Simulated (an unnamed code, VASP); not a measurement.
# BN: VASP beside the unnamed code, part 2 of 2

Wanted: the spread between two codes on one cell, functional and k mesh. The cell is taken from a series of runs on this material, whose earlier steps may have relaxed, scaled, displaced or heated it; both programs get it as it stands.

VASP 6.6.1 and the unnamed code.

So far: The structure; the unnamed code: G0W0 gap, PBE0 form with 50 % exact exchange.

**3. VASP: G0W0 gap, PBE0 form with 50 % exact exchange**

Level of this step: G0W0 on PBE0; plane waves and PAW (B_GW, N_GW) (VASP).

The same cell, functional and mesh now go to VASP, with its own data sets.

Lines of VASP's logs that name or quote its potential files are left out.

The run reads the wave functions of an earlier VASP run, which isn't shown here.

File INCAR:

```
SYSTEM = BN
PREC = Accurate
ENCUT = 450
ISMEAR = 0
SIGMA = 0.01
LREAL = .FALSE.
LHFCALC = .TRUE.
AEXX = 0.25
GGA = PE
LASPH = .TRUE.
NBANDS = 160
PRECFOCK = Fast
ALGO = EVGW0
NELMGW = 1
ENCUTGW = 150
NOMEGA = 64
NBANDSGW = 16
LWAVE = .FALSE.
LCHARG = .FALSE.
```

File POSCAR:

```
BN
1.0
    2.5039900000      0.0000000000      0.0000000000
   -1.2519950000      2.1685189508      0.0000000000
    0.0000000000      0.0000000000      6.6612000000
B N
2 2
Direct
    0.3333333333      0.6666666667      0.2500000000
    0.6666666667      0.3333333333      0.7500000000
    0.3333333333      0.6666666667      0.7500000000
    0.6666666667      0.3333333333      0.2500000000
```

File KPOINTS:

```
Automatic mesh
0
Gamma
9 9 4
0 0 0
```

PAW data sets: B_GW and N_GW (PBE family, release 64).

Started as:

```sh
$ mpirun -np 8 vasp_std
```

Numbers of over 12 decimals in the logs are rounded to 6 here.

Output:

```text
[banner, memory and clock lines left out]
running    8 mpi-ranks, on    1 nodes
 distrk:  each k-point on    8 cores,    1 groups
 distr:  one band on    1 cores,    8 groups

 POSCAR found type information on POSCAR B N
 POSCAR found :  2 types and       4 ions
|                                                                             |
|           W    W    AA    RRRRR   N    N  II  N    N   GGGG   !!!           |
|           W    W   A  A   R    R  NN   N  II  NN   N  G    G  !!!           |
|           W    W  A    A  R    R  N N  N  II  N N  N  G       !!!           |
|           W WW W  AAAAAA  RRRRR   N  N N  II  N  N N  G  GGG   !            |
|           WW  WW  A    A  R   R   N   NN  II  N   NN  G    G                |
|           W    W  A    A  R    R  N    N  II  N    N   GGGG   !!!           |
|                                                                             |
|     For optimal performance we recommend to set                             |
|       NCORE = 2 up to number-of-cores-per-socket                            |
|     NCORE specifies how many cores store one orbital (NPAR=cpu/NCORE).      |
|     This setting can greatly improve the performance of VASP for DFT.       |
|     The default, NCORE=1 might be grossly inefficient on modern             |
|     multi-core architectures or massively parallel machines. Do your [...]  |
|     Unfortunately you need to use the default for GW and RPA                |
|     calculations (for HF NCORE is supported but not extensively tested      |
|     yet).                                                                   |
|                                                                             |

|                                                                             |
|           W    W    AA    RRRRR   N    N  II  N    N   GGGG   !!!           |
|           W    W   A  A   R    R  NN   N  II  NN   N  G    G  !!!           |
|           W    W  A    A  R    R  N N  N  II  N N  N  G       !!!           |
|           W WW W  AAAAAA  RRRRR   N  N N  II  N  N N  G  GGG   !            |
|           WW  WW  A    A  R   R   N   NN  II  N   NN  G    G                |
|           W    W  A    A  R    R  N    N  II  N    N   GGGG   !!!           |
|                                                                             |
|     The default for ENCUTGWSOFT is different in this version of VASP.       |
|     please manually set ENCUTGWSOFT =150 in the INCAR file.                 |
|                                                                             |

 LDA part: xc-table for (Slater+PW92), standard interpolation
 found WAVECAR, reading the header
 POSCAR, INCAR and KPOINTS ok, starting setup
 FFT: planning ... GRIDC
 FFT: planning ... GRID_SOFT
 FFT: planning ... GRID
 reading WAVECAR
 the WAVECAR file was read successfully
 initial charge from wavefunction

 The Fermi energy was updated, please check that it is located mid-gap
 values below the HOMO (VB) or above the LUMO (CB) will cause erroneous energies
 E-fermi :   4.3260

 calculate exact exchange contribution
 the WAVEDER file was read successfully
energies w=
    0.000    0.000    0.796    0.000    1.591    0.000    2.382    0.000
    3.167    0.000    3.946    0.000    4.717    0.000    5.479    0.000
    6.232    0.000    6.975    0.000    7.707    0.000    8.429    0.000
    9.141    0.000    9.843    0.000   10.537    0.000   11.223    0.000
   11.902    0.000   12.574    0.000   13.241    0.000   13.905    0.000
   14.566    0.000   15.226    0.000   15.887    0.000   16.549    0.000
   17.215    0.000   17.886    0.000   18.565    0.000   19.252    0.000
   19.951    0.000   20.663    0.000   21.391    0.000   22.138    0.000
   22.906    0.000   23.700    0.000   24.522    0.000   25.376    0.000
   26.268    0.000   27.202    0.000   28.184    0.000   29.221    0.000
   30.323    0.000   31.496    0.000   32.752    0.000   34.104    0.000
   35.567    0.000   37.159    0.000   38.904    0.000   40.825    0.000
   42.958    0.000   45.344    0.000   48.036    0.000   51.099    0.000
   54.623    0.000   58.723    0.000   63.558    0.000   69.346    0.000
   76.402    0.000   85.194    0.000   96.443    0.000  111.336    0.000
  131.956    0.000  162.345    0.000  211.489    0.000  304.254    0.000
 responsefunction array rank=     176
 LDA part: xc-table for (Slater+PW92), standard interpolation

 allocating   8 responsefunctions rank=   176
 shmem allocating  64 responsefunctions rank=   176
 response function shared by NCSHMEM nodes    1
 Doing            8  frequencies on each core in blocks of           64
NQ=   1    0.0000    0.0000    0.0000,
|.........|.........|.........|.........|.........|.........|.........|.........
 performed        972000 updates of chi_q(r,r)
 total number of BLAS operations        177.35 Gflops
NQ=   2    0.1111    0.0000    0.0000,
|.........|.........|.........|.........|.........|.........|.........|.........
 performed       2743000 updates of chi_q(r,r)
 total number of BLAS operations        526.58 Gflops
NQ=   3    0.2222   -0.0000    0.0000,
|.........|.........|.........|.........|.........|.........|.........|.........
[...]
|.........|.........|.........|.........|.........|.........|.........|.........
 performed      14105000 updates of chi_q(r,r)
 total number of BLAS operations       2630.36 Gflops
[... 14 lines left out ...]
 performed      20932000 updates of chi_q(r,r)
 total number of BLAS operations       3824.08 Gflops
NQ=  13    0.0000    0.0000    0.2500,
|.........|.........|.........|.........|.........|.........|.........|.........
 performed      22078000 updates of chi_q(r,r)
 total number of BLAS operations       4067.74 Gflops
NQ=  14    0.1111    0.0000    0.2500,
|.........|.........|.........|.........|.........|.........|.........|.........
 performed      24064000 updates of chi_q(r,r)
 total number of BLAS operations       4484.72 Gflops
NQ=  15    0.2222   -0.0000    0.2500,
|.........|.........|.........|.........|.........|.........|.........|.........
 performed      26050000 updates of chi_q(r,r)
 total number of BLAS operations       4861.52 Gflops
NQ=  16    0.3333   -0.0000    0.2500,
|.........|.........|.........|.........|.........|.........|.........|.........
 performed      28036000 updates of chi_q(r,r)
 total number of BLAS operations       5219.01 Gflops
NQ=  17    0.4444   -0.0000    0.2500,
|.........|.........|.........|.........|.........|.........|.........|.........
 performed      30022000 updates of chi_q(r,r)
 total number of BLAS operations       5553.07 Gflops
NQ=  18    0.1111    0.1111    0.2500,
|.........|.........|.........|.........|.........|.........|.........|.........
 performed      32284000 updates of chi_q(r,r)
 total number of BLAS operations       5982.33 Gflops
NQ=  19    0.2222    0.1111    0.2500,
|.........|.........|.........|.........|.........|.........|.........|.........
 performed      34730000 updates of chi_q(r,r)
 total number of BLAS operations       6452.62 Gflops
NQ=  20    0.3333    0.1111    0.2500,
|.........|.........|.........|.........|.........|.........|.........|.........
 performed      37176000 updates of chi_q(r,r)
 total number of BLAS operations       6887.20 Gflops
NQ=  21    0.4444    0.1111    0.2500,
|.........|.........|.........|.........|.........|.........|.........|.........
 performed      39438000 updates of chi_q(r,r)
 total number of BLAS operations       7262.52 Gflops
NQ=  22    0.2222    0.2222    0.2500,
|.........|.........|.........|.........|.........|.........|.........|.........
 performed      41700000 updates of chi_q(r,r)
 total number of BLAS operations       7680.71 Gflops
NQ=  23    0.3333    0.2222    0.2500,
|.........|.........|.........|.........|.........|.........|.........|.........
 performed      44146000 updates of chi_q(r,r)
 total number of BLAS operations       8109.48 Gflops
NQ=  24    0.3333    0.3333    0.2500,
|.........|.........|.........|.........|.........|.........|.........|.........
 performed      45466000 updates of chi_q(r,r)
 total number of BLAS operations       8347.16 Gflops
NQ=  25    0.0000    0.0000    0.5000,
|.........|.........|.........|.........|.........|.........|.........|.........
 performed      46438000 updates of chi_q(r,r)
 total number of BLAS operations       8571.95 Gflops
NQ=  26    0.1111    0.0000    0.5000,
|.........|.........|.........|.........|.........|.........|.........|.........
 performed      48209000 updates of chi_q(r,r)
 total number of BLAS operations       8943.78 Gflops
NQ=  27    0.2222   -0.0000    0.5000,
|.........|.........|.........|.........|.........|.........|.........|.........
 performed      49980000 updates of chi_q(r,r)
 total number of BLAS operations       9288.57 Gflops
NQ=  28    0.3333   -0.0000    0.5000,
|.........|.........|.........|.........|.........|.........|.........|.........
 performed      51751000 updates of chi_q(r,r)
 total number of BLAS operations       9598.91 Gflops
NQ=  29    0.4444   -0.0000    0.5000,
|.........|.........|.........|.........|.........|.........|.........|.........
 performed      53522000 updates of chi_q(r,r)
 total number of BLAS operations       9900.91 Gflops
NQ=  30    0.1111    0.1111    0.5000,
|.........|.........|.........|.........|.........|.........|.........|.........
 performed      55293000 updates of chi_q(r,r)
 total number of BLAS operations      10254.60 Gflops
NQ=  31    0.2222    0.1111    0.5000,
|.........|.........|.........|.........|.........|.........|.........|.........
 performed      57432000 updates of chi_q(r,r)
 total number of BLAS operations      10650.08 Gflops
NQ=  32    0.3333    0.1111    0.5000,
|.........|.........|.........|.........|.........|.........|.........|.........
 performed      59571000 updates of chi_q(r,r)
 total number of BLAS operations      11014.95 Gflops
NQ=  33    0.4444    0.1111    0.5000,
|.........|.........|.........|.........|.........|.........|.........|.........
 performed      61342000 updates of chi_q(r,r)
 total number of BLAS operations      11292.64 Gflops
NQ=  34    0.2222    0.2222    0.5000,
|.........|.........|.........|.........|.........|.........|.........|.........
 performed      63113000 updates of chi_q(r,r)
 total number of BLAS operations      11611.43 Gflops
NQ=  35    0.3333    0.2222    0.5000,
|.........|.........|.........|.........|.........|.........|.........|.........
 performed      65252000 updates of chi_q(r,r)
 total number of BLAS operations      11966.37 Gflops
NQ=  36    0.3333    0.3333    0.5000,
|.........|.........|.........|.........|.........|.........|.........|.........
 performed      66398000 updates of chi_q(r,r)
 total number of BLAS operations      12189.55 Gflops
 resolving degeneracies of screened two electron integrals

 calculate QP shifts <psi_nk| G(iteration)W_0 |psi_nk>: iteration 1
 entering main loop
```

OUTCAR, selected parts (step 3):

```text
ion  position               nearest neighbor table
   1  0.333  0.667  0.250-   4 1.45   4 1.45   4 1.45
   2  0.667  0.333  0.750-   3 1.45   3 1.45   3 1.45
   3  0.333  0.667  0.750-   2 1.45   2 1.45   2 1.45
   4  0.667  0.333  0.250-   1 1.45   1 1.45   1 1.45

  LATTYP: Found a hexagonal cell.
 ALAT       =     2.5039900000
 C/A-ratio  =     2.6602342661

 Subroutine GETGRP returns: Found 24 space group operations
 (whereof 12 operations were pure point group operations)

The static configuration has the point symmetry D_3d.
 The point group associated with its full space group is D_6h.

 Found     36 irreducible k-points:

   k-points           NKPTS =     36   k-points in BZ     NKDIM =    324   number of bands    NBANDS=    160

   dimension x,y,z NGX =    18 NGY =   18 NGZ =   48
   dimension x,y,z NGXF=    36 NGYF=   36 NGZF=   96

   ENCUT  =  450.0 eV  33.07 Ry    5.75 a.u.   4.33  4.33 11.52*2*pi/ulx,y,z

   NELECT =      16.0000    total number of electrons

  energy-cutoff  :      450.00
  volume of cell :       36.17
      direct lattice vectors                 reciprocal lattice vectors
     2.503990000  0.000000000  0.000000000     0.399362617  0.230572115  0.000000000
    -1.251995000  2.168518951  0.000000000     0.000000000  0.461144229  0.000000000
     0.000000000  0.000000000  6.661200000     0.000000000  0.000000000  0.150123101

 k-points in reciprocal lattice and weights: Automatic mesh
   0.00000000  0.00000000  0.00000000       0.003
   0.11111111  0.00000000  0.00000000       0.019
   0.22222222 -0.00000000  0.00000000       0.019
   0.33333333 -0.00000000  0.00000000       0.019
   0.44444444 -0.00000000  0.00000000       0.019
   0.11111111  0.11111111  0.00000000       0.019
   0.22222222  0.11111111  0.00000000       0.037
   0.33333333  0.11111111  0.00000000       0.037
   0.44444444  0.11111111  0.00000000       0.019
[...]
0.33333333  0.22222222  0.50000000       0.037
   0.33333333  0.33333333  0.50000000       0.006

 E-fermi :   4.3260

 QP shifts <psi_nk| G(iteration)W_0 |psi_nk>: iteration 1
 for sc-GW calculations column KS-energies equals QP-energies in previous step
 and V_xc(KS)=  KS-energies - (<T + V_ion + V_H > + <T+V_H+V_ion>^1  + <V_x>^1)
 k-point   1 :       0.0000    0.0000    0.0000
  band No.  KS-energies  QP-energies   sigma(KS)   V_xc(KS)     V^pw_x(r,r')   Z            occupation Imag(sigma)
    ...
      5      -0.5058      -0.6927     -19.7944     -19.5691     -22.6329       0.8295       2.0000       0.0648
      6      -0.5058      -0.6927     -19.7944     -19.5691     -22.6329       0.8295       2.0000       0.0648
      7      -0.4678      -0.6488     -19.8249     -19.6068     -22.6577       0.8300       2.0000       0.0646
      8      -0.4678      -0.6488     -19.8249     -19.6068     -22.6577       0.8300       2.0000       0.0646
      9       8.2211       8.1087      -7.8195      -7.6898      -4.2027       0.8668       0.0000      -0.0658
     10      13.8340      14.1391     -11.2578     -11.6343      -6.6053       0.8105       0.0000      -0.1178
     11      15.1717      15.9971     -11.7580     -12.7373      -7.1368       0.8429       0.0000      -0.0814
     12      15.1717      15.9971     -11.7580     -12.7373      -7.1368       0.8429       0.0000      -0.0814
    ...

 k-point   2 :       0.1111    0.0000    0.0000
  band No.  KS-energies  QP-energies   sigma(KS)   V_xc(KS)     V^pw_x(r,r')   Z            occupation Imag(sigma)
    ...
      5      -1.5489      -1.7834     -19.5406     -19.2557     -22.5425       0.8229       2.0000       0.0713
      6      -1.5117      -1.7406     -19.5579     -19.2801     -22.5485       0.8237       2.0000       0.0709
      7      -0.9848      -1.1846     -19.6386     -19.3968     -22.5441       0.8265       2.0000       0.0672
      8      -0.9368      -1.1312     -19.6776     -19.4427     -22.5766       0.8275       2.0000       0.0669
      9       8.6602       8.5561      -7.8341      -7.7137      -4.1944       0.8650       0.0000      -0.0666
     10      13.6824      14.0231     -11.5521     -11.9739      -6.8776       0.8076       0.0000      -0.1191
     11      14.8404      15.5469     -11.6134     -12.4524      -6.9852       0.8421       0.0000      -0.0836
     12      15.1542      15.9134     -11.7170     -12.6192      -7.0868       0.8416       0.0000      -0.0824
    ...

 k-point   3 :       0.2222   -0.0000    0.0000
  band No.  KS-energies  QP-energies   sigma(KS)   V_xc(KS)     V^pw_x(r,r')   Z            occupation Imag(sigma)
    ...
      5      -3.8929      -4.1991     -19.1191     -18.7410     -22.5583       0.8100       2.0000       0.0932
      6      -2.1653      -2.4268     -16.6017     -16.2762     -19.4267       0.8034       2.0000       0.0935
      7      -2.0070      -2.2342     -19.3943     -19.1178     -22.4719       0.8217       2.0000       0.0737
      8      -1.9482      -2.1689     -19.4423     -19.1739     -22.5126       0.8221       2.0000       0.0734
      9       9.7785       9.7013      -7.8701      -7.7807      -4.1178       0.8623       0.0000      -0.0702
     10      12.7957      13.2000     -11.8882     -12.3872      -7.2456       0.8102       0.0000      -0.1146
     11      13.6801      14.0353     -11.3517     -11.8007      -6.0508       0.7911       0.0000      -0.1525
     12      14.2107      14.7868     -11.3915     -12.0757      -6.8028       0.8420       0.0000      -0.0835
    ...

 k-point   4 :       0.3333   -0.0000    0.0000
  band No.  KS-energies  QP-energies   sigma(KS)   V_xc(KS)     V^pw_x(r,r')   Z            occupation Imag(sigma)
    ...
      5      -2.9543      -3.2037     -19.2406     -18.9353     -22.5003       0.8169       2.0000       0.0807
      6      -2.8893      -3.1311     -19.2930     -18.9972     -22.5449       0.8175       2.0000       0.0803
      7      -2.6203      -2.9846     -15.3380     -14.8850     -18.0800       0.8040       2.0000       0.0973
      8      -0.7697      -0.9886     -16.9822     -16.7127     -19.4946       0.8122       2.0000       0.0763
      9      10.2678      10.5566     -10.3039     -10.6507      -5.9674       0.8329       0.0000      -0.0901
     10      11.2064      11.6295     -11.6549     -12.1715      -7.1240       0.8191       0.0000      -0.1015
     11      11.3334      11.3401      -8.3022      -8.3100      -4.3176       0.8557       0.0000      -0.0779
     12      13.6932      14.1788     -11.2461     -11.8230      -6.6883       0.8417       0.0000      -0.0831
    ...

[... 4 further parts left out ...]
```

**4. Comparison**

Known differences besides the potentials themselves: exact exchange at q = 0 is treated differently, which shows on coarse meshes; VASP keeps PBE cores, the unnamed code makes them for the functional; fixed occupations in the unnamed code, narrow Gaussian smearing in VASP; the cutoff is 420 eV in the unnamed code and 450 eV in VASP; the unnamed code integrates over frequency by contour deformation, VASP on a grid of NOMEGA points; the unnamed code's G0W0 levels solve the quasiparticle equation, VASP's are linearised. Total energies have different zeros and are not compared.

Compared:

```
                   quantity  unnamed  VASP  difference
  G0W0 gap on the mesh (eV)    7.54  6.82       +0.72
Kohn-Sham gap under it (eV)    8.68  6.50       +2.18
```

**5. Outcome**

| Quantity | Value |
| --- | --- |
| difference in G0W0 gap on the mesh (G0W0 gap, PBE0 form with 50 % exact exchange) | 0.72 eV |

What this shows: The difference in G0W0 gap on the mesh is 0.72 eV (G0W0 gap, PBE0 form with 50 % exact exchange). Part of the difference in the G0W0 gap can come from VASP's linearised levels. Such differences can come from data sets, numerical settings and the points named under the comparisons, not from the functional's error against experiment.

**Correction: the share of exact exchange, and the frequency grid**

The two programs did not start from the same functional. The comparison was meant to have 50 % exact exchange, as the headings say and as the unnamed code was given, but the INCAR of VASP's run of step 3 has AEXX = 0.25. That is a valid input, so VASP had no reason to object, and the first comparison says nothing about the programs. The ground state, the empty bands and the GW step all have to be run again with the right share.

The frequency grid is coarse too. With NOMEGA = 64 and the range left to VASP, the grid reaches 304 eV, and near 10 eV its points lie 0.69 eV apart. A coarse grid also brings a wide broadening, because the default CSHIFT goes as OMEGAMAX/NOMEGA, and that shifts the quasiparticle levels.

The rerun takes more frequencies, sets the end of the grid's dense part (OMEGAMAX), and fixes CSHIFT so that grid and broadening can be tested one at a time. After a fresh ground state and empty bands, the GW step runs with these changes:

```diff
-AEXX = 0.25
+AEXX = 0.5
-NOMEGA = 64
+NOMEGA = 384
+MAXMEM = 1400
+OMEGAMAX = 30
+CSHIFT = 0.2
```

MAXMEM only caps each rank's memory. One finer run alone wouldn't show convergence, so it is part of a series:

| run | NOMEGA | OMEGAMAX (eV) | CSHIFT (eV) | spacing near 10 eV (eV) | gap (eV) |
| --- | --- | --- | --- | --- | --- |
| first run | 64 | default | default | 0.69 | 6.821 |
| with AEXX mended | 64 | default | default | 0.80 | 7.556 |
| test | 192 | 30 | 0.4 | 0.31 | 7.553 |
| test | 192 | 30 | 0.2 | 0.31 | 7.545 |
| rerun | 384 | 30 | 0.2 | 0.15 | 7.545 |

Doubling the grid from 192 to 384 points moves the gap by under 1 meV. Halving the broadening from 0.4 to 0.2 eV moves it by 8 meV. That leaves about 0.02 eV of doubt from the frequency integration. The first run was on 8 MPI ranks of Intel Xeon 6975P-C (Granite Rapids), shared host. The new runs used another build of VASP 6.6.1, on 16 MPI ranks of AMD EPYC (Zen 5) in a virtual machine, shared host.

The quasiparticle gap on this mesh is 7.54 eV, not 6.82 eV: the first set-up put it 0.72 eV (10 %) too low. The smallest direct gap goes from 7.17 to 7.90 eV. Convergence in the bands, the response cutoff and the k mesh is a separate matter, which this test doesn't settle.

Beside the unnamed code, whose run is unchanged:

| quantity (eV) | unnamed code | VASP, first | VASP, rerun | difference, first | difference, rerun |
| --- | --- | --- | --- | --- | --- |
| G0W0 gap | 7.54 | 6.82 | 7.54 | +0.72 | -0.01 |
| starting gap | 8.68 | 6.50 | 8.69 | +2.18 | -0.01 |

The two programs' G0W0 gaps were 0.72 eV apart, and now are 0.01 eV apart. Most of the first difference came from VASP's set-up.

[Lines on the potential files, build, host, timing and source positions are cut from VASP's logs without a mark.]

[Logs are printed without paths, hosts, clocks, repeated set-up lines and the standing remarks that a program may print on its own settings, such as how far it seeks lower states.]

[Hosts, paths, dates, database ids (printed as entryN), source tags and the programs' standing remarks are cut or masked in the printed files.]
